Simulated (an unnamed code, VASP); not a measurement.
## SiTe2: VASP beside the unnamed code

Aim: how closely do two programs agree when they are given the same cell, functional and k mesh? The cell is taken from a series of runs on this material, whose earlier steps may have relaxed, scaled, displaced or heated it; both programs get it as it stands.

Program: the unnamed code. Level of theory: plane waves, with VASP 6.6.1 beside it; PBE. Results are calculated unless marked as measured.

### 1. Set-up

The cell holds 3 atoms: 1 Si and 2 Te. Its edges and angles: a = 3.650 Å, b = 3.650 Å, c = 31.000 Å, α = 90.0°, β = 90.0°, γ = 120.0°. Vacuum lies along c.

### 2. The unnamed code: zone-centre phonons, PBE

The unnamed code runs on its PAW soft_1 files.

Second derivatives magnify differences that forces hide, and they need a tight electronic threshold.

input.yaml reads:

```yaml
crystal:
  lattice:
    - [3.6496020648, 0.0, 0.0]
    - [-1.8248010324, 3.1606481018, 0.0]
    - [0.0, 0.0, 31.0]
  atoms:
    - { symbol: Si, position: [0.3333333333, 0.6666666667, 0.3225806452] }
    - { symbol: Te, position: [0.6666666667, 0.3333333333, 0.3832849612] }
    - { symbol: Te, position: [0.6666666667, 0.3333333333, 0.2618763292] }
  periodic: [true, true, false]
kpoints:
  mp_grid: { grid: [15, 15, 1] }
hamiltonian:
  xc: pbe
  pseudopotentials: { kind: paw, paw: { folder: soft_1 } }
scf:
  occupations: { method: methfessel_paxton, width: 0.2 }
output:
  eigenvalues: true
phonons:
  method: dfpt
```

Command:

```sh
$ dft run input.yaml --threads 4 --pin off --max-ram 16384MiB --backend cpu --events-out ev --progress --plain --runs-dir out
```

Numbers of over 12 decimals in the logs are rounded to 6 here.

What it wrote:

```text
Warning: crystal.symmetry: narrowed to the stabiliser of the run's FFT grids — unitary ops 12 → 6. A phonons.method: dfpt run fills in the rows of the dynamical matrix that it does not solve by its symmetry operations, which is exact only for operations that map its FFT grids onto themselves: filled in by any other, the frequencies could depend on the order in which like atoms are typed, or, by more than the grids' own error, on where the crystal sits among the grids' points. Excluded: 6 operations. The run can therefore solve more perturbations, solve them on more k-points, or both, and cost more. [rest of the remark cut]
Engine: dft, aarch64-unknown-linux-gnu
Pseudopotentials: kind: paw
Pseudopotential: Si, paw, valence charge 4, recommended cutoff 420 eV (normal), soft_1/Si.paw
Pseudopotential: Te, paw, valence charge 16, recommended cutoff 420 eV (normal), soft_1/Te.paw
Functional definition: PBE
  parameter kappa = 0.804
  parameter beta = 0.066725
  exchange = pbe_x(kappa = kappa, mu = beta*pi^2/3)
  correlation = pbe_c(beta = beta)
Crystal: 3 atoms, lattice volume = 357.588 Å³
Basis set: ecut = 420 eV, 6847 PW (Γ), exchange–correlation on 50×50×432 points (8 copies of the dense FFT grid, shifted against one another)
Bands: 22, of which v1, the nominal top of the filled ones, is band 18 counted from 1 (17 counted from 0)
Symmetry: 12 space group operations
k-points: 64 of 225 (irreducible under 2 space group operations, time reversal used)
Non-local potential: Si, projectors of the file, l = 0: 2, l = 1: 2, l = 2: 1
Non-local potential: Te, projectors of the file, l = 0: 2, l = 1: 2, l = 2: 2, l = 3: 1
PAW form: soft (Blöchl's): semilocal exchange-correlation on the pseudo side does not see the compensation charge
PAW one-centre angular grid: Si, 110 points (default); XC on 64 Gauss nodes
PAW one-centre angular grid: Te, 590 points (default); XC on 64 Gauss nodes
Initial density: superposition of atomic densities (neutral atoms: chi_scale 0, normalization atom)
Initial wavefunctions: pseudopotential atomic-orbital guess
Functional: x = pbe(κ = 0.804, μ = 0.219515), c = pbe(β = 0.066725)
iter 1 solved again at ethr=1.31e-3 eV; its pass at ethr=3.10e-3 eV (dr2=4.73e-1 eV) is discarded
SCF iter   1: F=—  HF=-14595.091255 eV  |F-HF|=—  |Δ(HF+E_count)|=         —  Δρ=8.28e-3  dr2=4.89e-1  ethr=1.31e-3  ⟨swp⟩=1.5  Hψ=12983  notcnv=0
preconditioner: auto → LDOS  [metal: Δε(μ)=0.018 eV  Ē_g=7.833 eV  σ=0.200 eV  W_gap=0.08  n_scr=18 (ndim 8)  ℏωp=7.9 eV  f_vac=0.733  D(μ)=2.04/eV (n_scr^D=10)  β→1.0]
SCF iter   2: F=—  HF=-14595.018037 eV  |F-HF|=—  |Δ(HF+E_count)|=   7.32e-2  S|Δr|=    0.00e0  Δρ=2.40e-3  dr2=5.30e-2  ethr=1.31e-3  ⟨swp⟩=3.3  Hψ=2838  notcnv=0  defer=2
SCF iter   3: F=—  HF=-14595.015816 eV  |F-HF|=—  |Δ(HF+E_count)|=   2.22e-3  S|Δr|=    0.00e0  Δρ=1.17e-3  dr2=1.21e-2  ethr=1.47e-4  ⟨swp⟩=3.6  Hψ=3738  notcnv=0  defer=6
SCF iter   4: F=—  HF=-14595.013437 eV  |F-HF|=—  |Δ(HF+E_count)|=   2.38e-3  S|Δr|=    0.00e0  Δρ=2.37e-4  dr2=7.57e-4  ethr=3.36e-5  ⟨swp⟩=3.4  Hψ=2928  notcnv=0  defer=7
SCF iter   5: F=—  HF=-14595.013311 eV  |F-HF|=—  |Δ(HF+E_count)|=   1.27e-4  S|Δr|=    0.00e0  Δρ=5.04e-5  dr2=2.85e-5  ethr=2.10e-6  ⟨swp⟩=3.6  Hψ=2770  notcnv=0  defer=7
SCF iter   6: F=—  HF=-14595.013305 eV  |F-HF|=—  |Δ(HF+E_count)|=   6.10e-6  S|Δr|=    0.00e0  Δρ=1.06e-5  dr2=5.70e-7  ethr=7.92e-8  ⟨swp⟩=3.3  Hψ=3051  notcnv=0  defer=7
SCF iter   7: F=—  HF=-14595.013351 eV  |F-HF|=—  |Δ(HF+E_count)|=   4.58e-5  S|Δr|=    0.00e0  Δρ=2.76e-6  dr2=4.00e-8  ethr=1.58e-9  ⟨swp⟩=3.5  Hψ=3209  notcnv=0  defer=7
SCF iter   8: F=—  HF=-14595.013351 eV  |F-HF|=—  |Δ(HF+E_count)|=   4.83e-8  S|Δr|=    0.00e0  Δρ=6.37e-7  dr2=9.95e-10  ethr=1.11e-10  ⟨swp⟩=3.8  Hψ=3380  notcnv=0  defer=7
SCF iter   9: F=—  HF=-14595.013351 eV  |F-HF|=—  |Δ(HF+E_count)|=   4.87e-9  S|Δr|=    0.00e0  Δρ=1.81e-7  dr2=8.87e-11  ethr=2.76e-12  ⟨swp⟩=3.0  Hψ=2894  notcnv=0  defer=7
SCF iter  10: F=-14595.013351 eV  HF=-14595.013351 eV  |F-HF|=1.31e-10  |Δ(HF+E_count)|=  4.82e-10  S|Δr|=    0.00e0  Δρ=2.32e-8  dr2=1.41e-12  ethr=1.00e-12  ⟨swp⟩=16.6  Hψ=11802  notcnv=0
SCF 1 converged in 10 iterations: F = -14595.013351 eV  dr2 = 1.41e-12
  greatest PAW one-centre occupation: 0.998 electrons in one spin orbital (limit 2), on the Te atom at site 1 (counted from 0), in its partial waves of l = 2
DFPT response loops at Γ: preconditioner auto → none (partly filled bands, converged f_vac=0.737); β = 0.50; Broyden in place of MSR1
SCF converged after 10 iterations
Stability not checked: this state was not tested for a lower state beside it, because cold or Methfessel-Paxton smearing, or corrected tetrahedra, fill the levels in a way that the test cannot read (fill_not_monotonic; see scf.lower_state_search)
Free energy (F): -14595.013351 eV
Harris-Foulkes:  -14595.013351 eV  (|F-HF|=1.31e-10)
Internal energy: -14595.016212 eV  (E = F + TS)
E sigma→0 (E₀):  -14595.014066 eV
Entropy (-TS):   0.002861 eV (0.954 meV/atom)
Fermi energy:    -5.034218 eV
--- Per-component energies (eV) ---
  E_band       = -993.444890
  E_kinetic    = 381.719640
  E_local      = -60515.754444  (includes V_loc(G=0)·N_el)
  E_nonlocal   = 152.224502
  E_hartree    = 30013.620312
  E_xc         = -300.288803
  E_vxc        = -249.973949  (∫ρ·V_xc dr)
  E_paw        = -9850.985449  (= ΣΔE_a)
  E_vpaw       = -788.901460  (= ΣTr[D̂ρ^β])
  E_aug_tail   = 0.000217  (compensation charges beyond the density's cutoff)
  E_ewald      = 25524.447814
  E_smearing   = 0.002861  (= −TS)
  E_closure    = 0.000000  (closes the sum)
  Σ components = -14595.013351   (vs F -14595.013351, Δ=0.00e0)
--- Band table (eV; the first three rows and the last of 64) ---
  k-point 0: bands = [... 14 lower, -4.7026, -4.7026, -3.8174, -3.5104, -3.5104, -1.6479, -1.6479, -0.9596]
  k-point 1: bands = [... 14 lower, -5.4138, -4.8538, -3.9982, -3.6098, -3.4627, -1.8056 (-1.8056°), -1.5034, -0.7908]
  k-point 2: bands = [... 14 lower, -6.5536, -5.2113, -5.0188, -3.8681, -3.3268, -2.0878, -1.1996, -0.5450]
  k-point 63: bands = [... 14 lower, -8.7998, -8.3652, -6.7033, -5.7779, -4.7992, -2.6966, -0.8895, -0.7639]
  ° read free of the cell's end (the report's vacuum.weakly_bound_levels)
--- Phonons (Γ-DFPT): 6 representative perturbations + reference, on 64 of 225 k-points (Σ response iterations 23) ---
  ASR residual: 4.018e-5 → 0.000e0 eV/Å²; symmetrization residual: 1.034e-5 eV/Å²
  The last average, over the group as it would stand without the narrowing to the FFT grids, took up to 2.081e-6 eV/Å² of the zone centre's force constants
  ASR residual per site (eV/Å²): 3.68e-5 4.02e-5 4.02e-5
  Γ frequencies (cm⁻¹): 0.00 0.00 0.00 41.47 41.47 118.81 129.06 155.41 155.41
  non-analytic LO–TO correction: not included (Born effective charges unavailable; polar crystals: no LO–TO splitting at Γ)
```

Run time: 86 s. Hardware: 4 threads of Arm Neoverse V2, shared host; peak memory 1.9 GiB.

(Part 1 of 2 ends here.)

[Lines on the potential files, build, host, timing and source positions are cut from VASP's logs without a mark.]

[Logs are printed without paths, hosts, clocks, repeated set-up lines and the standing remarks that a program may print on its own settings, such as how far it seeks lower states.]

[Hosts, paths, dates, database ids (printed as entryN), source tags and the programs' standing remarks are cut or masked in the printed files.]

[VASP runs that did not converge can be left out without a line of their own.]
